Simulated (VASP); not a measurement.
## GW-BSE spectrum of BaTiO3

What does the electron-hole attraction do to the spectrum of BaTiO3? The cell has space group P4mm. The start is a cell from a database of measured crystal structures.

Method: r2SCAN, no spin polarisation; plane waves and PAW (Ba_sv_GW, Ti_sv_GW, O_GW), in the first sound run; inputs show where later runs differ, in VASP 6.6.1.

This is a report of a sequence of runs, with most program output left out.

The database entry behind the starting cell differs from later determinations by our own check (c/a about 0.6 % short), so it need not match the best structure at ambient conditions.

## 1. The starting structure

The structure is tetragonal, space group P4mm (No. 99). The conventional cell has a = 4.000 Å, b = 4.000 Å, c = 4.018 Å, α = 90.00°, β = 90.00°, γ = 90.00°. Nearest to Ba lie 12 O at 2.79 to 2.88 Å. Ti has 6 O at 1.89 to 2.13 Å nearest. Nearest to O lie 2 Ti at 1.89 to 2.13 Å and 4 Ba at 2.83 Å. Nearest to O lie 2 Ti at 2.00 Å and 4 Ba at 2.79 to 2.88 Å. Farther neighbours and most contacts between anions are not listed.

## 2. Ground state

The orbitals come from a self-consistent r2SCAN run. A small SIGMA keeps every occupation at zero or full.

INCAR

```
SYSTEM = BaTiO3
PREC = Accurate
ENCUT = 440
EDIFF = 1E-08
NELM = 100
ISMEAR = 0
SIGMA = 0.01
LREAL = .FALSE.
ALGO = Normal
METAGGA = R2SCAN
LASPH = .TRUE.
NBANDS = 26
LORBIT = 11
LWAVE = .TRUE.
LCHARG = .FALSE.
KPAR = 8
```

POSCAR

```
BaTiO3
1.0
    3.9998000000      0.0000000000      0.0000000000
    0.0000000000      3.9998000000      0.0000000000
    0.0000000000      0.0000000000      4.0180000000
Ba Ti O
1 1 3
Direct
    0.0000000000      0.0000000000      0.0000000000
    0.5000000000      0.5000000000      0.4900000000
    0.5000000000      0.5000000000      0.0190000000
    0.5000000000      0.0000000000      0.5170000000
    0.0000000000      0.5000000000      0.5170000000
```

KPOINTS

```
Automatic mesh
0
Gamma
6 6 6
0 0 0
```

The projector-augmented-wave data sets are Ba_sv_GW, Ti_sv_GW and O_GW (PBE family, release 64).

On the command line:

```bash
$ mpirun -np 8 vasp_std
```

Run time: 28 s. Hardware: 8 MPI ranks of Intel Xeon 6975P-C (Granite Rapids), shared host; peak memory 1.9 GiB.

The gap is read on the k-mesh alone, so it is an upper bound where the band edges lie off the mesh. The PAW data sets were made with PBE, which is usual practice but a small mismatch for other functionals.

Numbers from this step:

| Item | Value |
| --- | --- |
| free energy (TOTEN) | -78.0499 eV |
| Fermi energy | 5.186 eV |
| pressure | -3.930 GPa |
| gap on the k-mesh | 2.180 eV |
| least direct gap on the k-mesh | 2.443 eV |

The cell has a gap of 2.18 eV on this mesh and a pressure of -3.9 GPa, which holds the misfit of the given cell and coordinates with this functional, and any error of cutoff, mesh and data sets. Spin-orbit coupling is left out, which can shift or reorder these edges. Forces of up to 0.40 eV/Å remain in these settings.

## 3. Empty bands

The next step needs empty bands that the ground-state run didn't converge, so the Hamiltonian is diagonalised exactly for NBANDS bands, in a single step. LOPTICS writes the k-derivatives of the orbitals (WAVEDER), which give the long-wavelength limit of the screening.

INCAR

```
SYSTEM = BaTiO3
PREC = Accurate
ENCUT = 440
ISMEAR = 0
SIGMA = 0.01
LREAL = .FALSE.
METAGGA = R2SCAN
LASPH = .TRUE.
NBANDS = 152
ALGO = Exact
NELM = 1
LWAVE = .TRUE.
LCHARG = .FALSE.
LOPTICS = .TRUE.
NEDOS = 1000
CSHIFT = 0.1
```

POSCAR is that of step 2.

KPOINTS is that of step 2.

On the command line:

```bash
$ mpirun -np 8 vasp_std
```

Run time: 35 s. Hardware: 8 MPI ranks; peak memory 3 GiB; 4.3 min of CPU time.

WAVECAR now holds 152 bands for 40 electrons. Its independent-particle dielectric tensor has xx, yy, zz = 5.9, 5.9, 5.8 on this mesh, which isn't tested for convergence in mesh or bands and lacks local fields.

## 4. G0W0

This step: G0W0 on r2SCAN, no spin polarisation; plane waves and PAW (Ba_sv_GW, Ti_sv_GW, O_GW) (VASP 6.6.1).

One pass of GW corrects the levels to first order, with G and W from the starting orbitals. LWAVE keeps the quasiparticle levels in WAVECAR, and the W files hold the screened interaction for the next step.

INCAR

```
SYSTEM = BaTiO3
PREC = Accurate
ENCUT = 440
ISMEAR = 0
SIGMA = 0.01
LREAL = .FALSE.
METAGGA = R2SCAN
LASPH = .TRUE.
NBANDS = 152
ALGO = EVGW0
NELMGW = 1
ENCUTGW = 100
NOMEGA = 48
PRECFOCK = Fast
NBANDSGW = 32
LWAVE = .TRUE.
LCHARG = .FALSE.
```

POSCAR is that of step 3.

KPOINTS is that of step 3.

On the command line:

```bash
$ mpirun -np 8 vasp_std
```

Run time: 14 min. Hardware: 8 MPI ranks; peak memory 4.2 GiB; 1.9 h of CPU time.

This step gave:

```
quasiparticle gap on the mesh                 : 3.497 eV
smallest direct quasiparticle gap on the mesh : 3.746 eV
gap of the starting orbitals on the mesh      : 2.180 eV
```

GW takes the gap from 2.180 to 3.497 eV. Spin-orbit coupling is left out. The value holds for 152 bands, ENCUTGW = 100 eV and this mesh, and isn't shown to be converged in them.

## 5. BSE, Tamm-Dancoff

This step: BSE on G0W0 on r2SCAN, no spin polarisation; plane waves and PAW (Ba_sv_GW, Ti_sv_GW, O_GW) (VASP 6.6.1).

The Bethe-Salpeter equation adds the screened attraction of electron and hole to the quasiparticle pairs; ANTIRES = 0 leaves out the coupling to antiresonant pairs.

INCAR

```
SYSTEM = BaTiO3
PREC = Accurate
ENCUT = 440
ISMEAR = 0
SIGMA = 0.01
LREAL = .FALSE.
METAGGA = R2SCAN
LASPH = .TRUE.
NBANDS = 152
ALGO = BSE
NBANDSO = 4
NBANDSV = 4
OMEGAMAX = 25
NEDOS = 1000
CSHIFT = 0.1
PRECFOCK = Fast
LWAVE = .FALSE.
LCHARG = .FALSE.
ENCUTGW = 100
ANTIRES = 0
```

POSCAR is that of step 4.

KPOINTS is that of step 4.

On the command line:

```bash
$ mpirun -np 8 vasp_std
```

It took 26 s on 8 MPI ranks; peak memory 4.4 GiB; 3.2 min of CPU time.

This step gave:

| Quantity | Value |
| --- | --- |
| lowest excitation | 3.375 eV |
| direct gap less the lowest excitation | 0.3706 eV |

The imaginary dielectric function has structure finer than the step of the table below, so its rows give means over 1 eV, whole bins alone (the curve runs from 0 to 25 eV). Peaks (eV: height): xx 4.1: 5.07, 4.9: 7.03, 5.9: 3.31, 7.1: 2.33, 7.9: 2.11; zz 4.3: 3.70, 5.1: 7.44, 6.1: 3.71, 6.5: 4.43, 7.0: 2.50, 7.6: 2.14.

From 4 filled and 4 empty bands alone, without any pair above OMEGAMAX = 25 eV, so strength is missing wherever others contribute; lines are broadened by CSHIFT, which also makes the tail under the first line. Imaginary dielectric function against photon energy; means over each step:

| photon energy (eV) | xx | zz |
| --- | --- | --- |
| 1 | 0.0223 | 0.0144 |
| 2 | 0.0698 | 0.0404 |
| 3 | 0.839 | 0.190 |
| 4 | 3.95 | 2.31 |
| 5 | 5.44 | 4.61 |
| 6 | 2.53 | 3.02 |
| 7 | 1.72 | 2.07 |
| 8 | 1.09 | 1.47 |
| 9 | 0.325 | 0.617 |
| 10 | 0.117 | 0.225 |
| 11 | 0.0381 | 0.0326 |
| 12 | 0.0131 | 0.0149 |
| 13 | 0.00870 | 0.00966 |
| 14 | 0.00630 | 0.00684 |
| 15 | 0.00475 | 0.00510 |
| 16 | 0.00371 | 0.00394 |
| 17 | 0.00297 | 0.00312 |
| 18 | 0.00242 | 0.00253 |
| 19 | 0.00201 | 0.00208 |
| 20 | 0.00168 | 0.00173 |
| 21 | 0.00142 | 0.00146 |
| 22 | 0.00122 | 0.00125 |
| 23 | 0.00105 | 0.00107 |
| 24 | 9.2e-4 | 9.3e-4 |

Some of the lowest 40 states alone, with states under 2.5 meV apart joined, scaled to the strongest line shown. Lines of the exciton spectrum (strongest = 100):

| position (eV) | lines merged | oscillator strength |
| --- | --- | --- |
| 3.375 | 2 | 89 |
| 3.401 | 1 | 0.0 |
| 3.579 | 2 | 38 |
| 3.594 | 2 | 80 |
| 3.603 | 2 | 0.4 |
| 3.606 | 1 | 0.0 |
| 3.619 | 2 | 0.0 |
| 3.622 | 1 | 24 |
| 3.781 | 2 | 26 |
| 3.793 | 1 | 0.0 |
| 3.796 | 1 | 0.0 |
| 3.860 | 1 | 0.0 |
| 3.866 | 2 | 100 |
| 3.880 | 1 | 39 |
| 3.902 | 2 | 1.0 |
| 3.925 | 1 | 0.0 |
| 3.933 | 2 | 0.0 |
| 4.052 | 2 | 37 |
| 4.063 | 1 | 0.0 |
| 4.073 | 2 | 78 |
| 4.086 | 3 | 34 |
| 4.096 | 2 | 0.0 |

The lowest excitation lies at 3.375 eV, -371 meV against the direct gap of these orbitals. No second mesh in this session tests these energies, peaks and heights.

## 6. Without the electron-hole attraction

This step: BSE on G0W0 on r2SCAN, without the electron-hole attraction, no spin polarisation; plane waves and PAW (Ba_sv_GW, Ti_sv_GW, O_GW) (VASP 6.6.1).

LADDER = .FALSE. removes the attraction and keeps the local fields, which shows what the attraction does.

INCAR: that of step 5 with these lines changed.

```diff
@@ -20 +20,2 @@
 ANTIRES = 0
+LADDER = .FALSE.
```

POSCAR is that of step 5.

KPOINTS is that of step 5.

On the command line:

```bash
$ mpirun -np 8 vasp_std
```

Run time: 21 s. Hardware: 8 MPI ranks; peak memory 3.8 GiB.

This step gave:

```yaml
lowest_excitation: 3.746 eV
```

The imaginary dielectric function has structure finer than the step of the table below, so its rows give means over 1 eV, whole bins alone (the curve runs from 0 to 25 eV). Peaks (eV: height): xx 5.6: 6.28, 6.3: 6.49, 7.6: 3.16, 8.3: 2.47, 9.9: 1.09; zz 5.6: 4.59, 6.3: 5.94, 7.0: 3.15, 7.4: 3.91, 8.5: 3.64, 9.8: 1.48.

From 4 filled and 4 empty bands alone, without any pair above OMEGAMAX = 25 eV, so strength is missing wherever others contribute; lines are broadened by CSHIFT, which also makes the tail under the first line. The imaginary dielectric function by photon energy; means over each step:

| photon energy (eV) | xx | zz |
| --- | --- | --- |
| 1 | 0.0112 | 0.00782 |
| 2 | 0.0288 | 0.0193 |
| 3 | 0.0850 | 0.0461 |
| 4 | 0.926 | 0.349 |
| 5 | 3.19 | 1.88 |
| 6 | 5.64 | 4.44 |
| 7 | 2.86 | 2.85 |
| 8 | 1.91 | 2.49 |
| 9 | 0.984 | 1.59 |
| 10 | 0.446 | 0.835 |
| 11 | 0.0589 | 0.0885 |
| 12 | 0.0218 | 0.0268 |
| 13 | 0.0130 | 0.0152 |
| 14 | 0.00899 | 0.0101 |
| 15 | 0.00660 | 0.00720 |
| 16 | 0.00503 | 0.00539 |
| 17 | 0.00395 | 0.00419 |
| 18 | 0.00318 | 0.00333 |
| 19 | 0.00260 | 0.00270 |
| 20 | 0.00215 | 0.00223 |
| 21 | 0.00182 | 0.00187 |
| 22 | 0.00154 | 0.00158 |
| 23 | 0.00133 | 0.00135 |
| 24 | 0.00115 | 0.00116 |

The lowest excitation lies at 3.746 eV, +371 meV against the Tamm-Dancoff singlet. No second mesh in this session tests these energies, peaks and heights.

## 7. Independent quasiparticles

This step: BSE on G0W0 on r2SCAN, independent quasiparticles, no spin polarisation; plane waves and PAW (Ba_sv_GW, Ti_sv_GW, O_GW) (VASP 6.6.1).

With LADDER and LHARTREE off the pairs don't interact at all, so the lowest line must equal the direct gap.

INCAR: that of step 6 with these lines changed.

```diff
@@ -21 +21,2 @@
 LADDER = .FALSE.
+LHARTREE = .FALSE.
```

POSCAR is that of step 6.

KPOINTS is that of step 6.

On the command line:

```bash
$ mpirun -np 8 vasp_std
```

The job ended after 6.8 s (8 MPI ranks; peak memory 3.7 GiB; 42 s of CPU time).

The imaginary dielectric function has structure finer than the step of the table below, so its rows give means over 1 eV, whole bins alone (the curve runs from 0 to 25 eV). Peaks (eV: height): xx 5.6: 6.58, 6.2: 6.24, 7.6: 3.05, 8.3: 2.38, 9.8: 1.03; zz 5.6: 6.18, 6.3: 7.32, 7.4: 3.27, 8.5: 2.72, 9.8: 1.14.

From 4 filled and 4 empty bands alone, without any pair above OMEGAMAX = 25 eV, so strength is missing wherever others contribute; lines are broadened by CSHIFT, which also makes the tail under the first line. The imaginary dielectric function by photon energy; means over each step:

| photon energy (eV) | xx | zz |
| --- | --- | --- |
| 1 | 0.0116 | 0.00911 |
| 2 | 0.0300 | 0.0227 |
| 3 | 0.0900 | 0.0563 |
| 4 | 1.00 | 0.459 |
| 5 | 3.51 | 2.48 |
| 6 | 5.61 | 5.61 |
| 7 | 2.64 | 2.81 |
| 8 | 1.84 | 1.75 |
| 9 | 0.933 | 0.922 |
| 10 | 0.422 | 0.453 |
| 11 | 0.0588 | 0.0463 |
| 12 | 0.0214 | 0.0200 |
| 13 | 0.0127 | 0.0121 |
| 14 | 0.00879 | 0.00838 |
| 15 | 0.00646 | 0.00614 |
| 16 | 0.00494 | 0.00469 |
| 17 | 0.00388 | 0.00366 |
| 18 | 0.00312 | 0.00295 |
| 19 | 0.00256 | 0.00241 |
| 20 | 0.00213 | 0.00201 |
| 21 | 0.00179 | 0.00169 |
| 22 | 0.00152 | 0.00143 |
| 23 | 0.00130 | 0.00123 |
| 24 | 0.00114 | 0.00106 |

The lowest excitation lies at 3.746 eV, +371 meV against the Tamm-Dancoff singlet. No second mesh in this session tests these energies, peaks and heights.

## 8. Summary

This step: BSE on G0W0 on r2SCAN; plane waves and PAW (VASP 6.6.1).

Derived from the runs above.

Cost is wall time times ranks on a shared host, for this step alone, without the steps before it. Excitations by level:

| level | first excitation (eV) | cost (core minutes) |
| --- | --- | --- |
| BSE, Tamm-Dancoff | 3.375 | 3.47 |
| without the electron-hole attraction | 3.746 | 2.8 |
| independent quasiparticles | 3.746 | 0.91 |

## 9. Summary of results

* BSE, Tamm-Dancoff: lowest vertical excitation 3.375 eV; direct gap 3.746 eV
* without the electron-hole attraction: lowest vertical excitation 3.746 eV; direct gap 3.746 eV
* independent quasiparticles: lowest vertical excitation 3.746 eV; direct gap 3.746 eV

**Reading.** The Bethe-Salpeter equation puts the lowest vertical singlet excitation at 3.375 eV, 0.37 eV below the direct gap of 3.746 eV; the states within 10 meV of it carry 89 % of the strength of the strongest such group among the lowest 40 states. The attraction moves the centre of weight of eps2 xx over the computed range by -1.06 eV against the run without the attraction. The spectra were run on one mesh, so the distance from the gap isn't shown to be converged; coarse meshes tend to overstate it. Bands, response cutoff and mesh of the GW step weren't tested in this session. Only vertical pairs enter; the least gap on the mesh is indirect, 3.497 eV, and its phonon-assisted absorption is absent. Only the bands set by NBANDSO and NBANDSV form pairs, and any pair above OMEGAMAX = 25 eV is dropped, so the spectrum is that of this window; the window can cut degenerate bands, and the ratio of directions in the curves is that of the window, not of the crystal. Spin-orbit coupling is left out; with Ba in the cell it can split or shift band edges, by an amount that depends on which atoms form them and isn't tested here. The given cell is kept, although it stands at -3.9 GPa at r2SCAN and ENCUT = 440 eV, which holds the mismatch of the given cell with this functional and any basis-set error. The atoms weren't relaxed and carry forces of up to 0.40 eV/Å at r2SCAN in the first static run, so the numbers belong to the given coordinates, and a relaxation would change them. Not tabulated here, as repeats of values shown or as unfit to read for their mesh, reference level or band range: eps2 curves (empty bands); eps1 curves and static values (BSE, empty bands, independent quasiparticles, without the electron-hole attraction); line lists of runs without attraction (independent quasiparticles, without the electron-hole attraction).

## Going back to the frequency grid

The frequency grid of the run of step 4 drew no warning, which doesn't mean that it is fine enough. The input set NOMEGA = 48 and nothing else about the grid, which reaches 264 eV with a spacing of 0.82 eV near 10 eV. A coarse grid also brings a wide broadening, because the default CSHIFT goes as OMEGAMAX/NOMEGA, and that shifts the quasiparticle levels.

The rerun takes more frequencies, sets the end of the grid's dense part (OMEGAMAX), and fixes CSHIFT so that grid and broadening can be tested one at a time. After a fresh ground state and empty bands, the GW step runs with these changes:

```diff
-NOMEGA = 48
+NOMEGA = 384
+KPAR = 2
+MAXMEM = 1400
+OMEGAMAX = 30
+CSHIFT = 0.2
```

MAXMEM only caps each rank's memory and KPAR shares the k points among the ranks. All runs of the test:

| run | NOMEGA | OMEGAMAX (eV) | CSHIFT (eV) | spacing near 10 eV (eV) | gap (eV) | wall time |
| --- | --- | --- | --- | --- | --- | --- |
| first run | 48 | default | default | 0.82 | 3.497 | 14 min |
| the same again | 48 | default | default | 0.82 | 3.497 | 14 min |
| test | 192 | 30 | 0.4 | 0.30 | 3.280 | 18 min |
| test | 192 | 30 | 0.2 | 0.30 | 3.255 | 17 min |
| rerun | 384 | 30 | 0.2 | 0.15 | 3.251 | 19 min |

Doubling the grid from 192 to 384 points moves the gap by 4 meV. Halving the broadening from 0.4 to 0.2 eV moves it by 25 meV. The rerun is thus converged in the frequency integration to about 0.03 eV. The first run was on 8 MPI ranks of Intel Xeon 6975P-C (Granite Rapids), shared host. The new runs used another build of VASP 6.6.1, on 16 MPI ranks of AMD EPYC (Zen 4) in a virtual machine, shared host.

The Bethe-Salpeter steps read the quasiparticle levels and the screening, so they were run again on the new ones:

| step | lowest excitation, first (eV) | rerun (eV) | below the direct gap, first (eV) | below it, rerun (eV) | wall time |
| --- | --- | --- | --- | --- | --- |
| BSE, Tamm-Dancoff | 3.375 | 3.153 | 0.371 | 0.357 | 26 s → 84 s |
| without the electron-hole attraction | 3.746 | 3.510 | 0.000 | -0.001 | 21 s → 57 s |
| independent quasiparticles | 3.746 | 3.510 | 0.000 | -0.001 | 6.8 s → 24 s |

The quasiparticle gap on this mesh is 3.25 eV, not 3.50 eV: the first grid put it 0.25 eV (8 %) too high. The GW correction to the starting gap is +1.07 eV in place of +1.32 eV. The smallest direct gap goes from 3.75 to 3.51 eV. Anything else that rests on VASP's first quasiparticle levels still carries the first grid's error. The reruns keep the bands, response cutoff and k mesh of the first, so they say nothing about convergence in those.

[Lines on the potential files, build, host, timing and source positions are cut from VASP's logs without a mark.]

[Logs are printed without paths, hosts, clocks, repeated set-up lines and the standing remarks that a program may print on its own settings, such as how far it seeks lower states.]

[Hosts, paths, dates, database ids (printed as entryN), source tags and the programs' standing remarks are cut or masked in the printed files.]

[Pressures printed for these runs are not shown converged in the cutoff: they can be off by several GPa and have the wrong sign.]
